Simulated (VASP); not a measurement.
Below: the electronic bands of TlF.

Method: r2SCAN; plane waves and PAW (Tl, F) (VASP 6.6.1). Settings: PAW datasets (Tl, F), PAW release PBE 64, 6×6×1 k-mesh, ENCUT 400 eV, ISMEAR 0, SIGMA 0.05 eV. Semilocal band edges put the ionisation potential too low and the gap too small. Spin-orbit coupling is left out, which matters for the heavy elements here. The cell in the plane was kept as given and was not relaxed here.

The electronic bands at the labelled points (eV, zero at the valence-band top; v1 is the highest filled band, c1 the lowest empty one):

| point | v4 | v3 | v2 | v1 | c1 | c2 | c3 | c4 |
| --- | --- | --- | --- | --- | --- | --- | --- | --- |
| M | -2.85 | -2.48 | -1.73 | -0.93 | 4.82 | 4.82 | 5.50 | 5.50 |
| 0.46 of the way | -2.64 | -1.19 | -0.92 | -0.43 | 4.03 | 4.58 | 5.00 | 5.57 |
| Γ | -2.88 | -2.88 | -2.35 | -1.43 | 3.68 | 3.81 | 5.41 | 5.70 |
| 0.46 of the way | -2.71 | -1.91 | -1.58 | -0.84 | 3.85 | 3.99 | 5.30 | 5.76 |
| X | -2.48 | -0.38 | -0.24 | 0.00 | 2.74 | 2.89 | 3.86 | 4.89 |
| 0.54 of the way | -2.74 | -1.22 | -0.95 | -0.49 | 3.87 | 4.17 | 4.65 | 5.51 |
| M | -2.85 | -2.48 | -1.73 | -0.93 | 4.82 | 4.82 | 5.50 | 5.50 |

Of the projections kept (Tl, F), the largest for each band there; the rest of the weight can lie on other orbitals:

| point | v4 | v3 | v2 | v1 | c1 | c2 | c3 | c4 |
| --- | --- | --- | --- | --- | --- | --- | --- | --- |
| M | F 0.95 | Tl 1.00 | Tl 0.71 | Tl 0.60 | Tl 0.66 | Tl 0.66 | Tl 0.74 | Tl 0.74 |
| Γ | F 0.96 | F 0.96 | F 0.78 | F 0.57 | Tl 0.68 | Tl 0.91 | Tl 0.95 | Tl 0.83 |
| X | F 0.96 | F 0.58 | F 0.55 | F 0.54 | Tl 0.95 | Tl 0.93 | Tl 0.94 | Tl 0.88 |
| M | F 0.95 | Tl 1.00 | Tl 0.71 | Tl 0.60 | Tl 0.66 | Tl 0.66 | Tl 0.74 | Tl 0.74 |

Q: What does this show?

On this path the gap is direct, 2.74 eV, with the valence top at X and the conduction bottom at X. The 30 valence electrons fill 15 bands exactly, which allows a gap.

Wall times in the study that this comes from, which may hold more runs than are used here (VASP, r2SCAN, TlF, 6 atoms, k-mesh 6×6×1, cutoff 400 eV), all on 2 MPI ranks of AMD EPYC 7R43 (Zen 3), shared host:

| run | runs | wall time |
| --- | --- | --- |
| relaxation of atoms | 1 | 14 min |
| SCF, bands and DOS | 1 | 6.8 min |
| partial density | 2 | 4 to 4.2 s each |

[Hosts, paths, dates, database ids (printed as entryN), source tags and the programs' standing remarks are cut or masked in the printed files.]

[Runs that stopped without an error message from VASP are left out.]

[In band tables of VASP the shares of atoms and orbitals are scaled to a sum of 1 inside the atoms' spheres.]
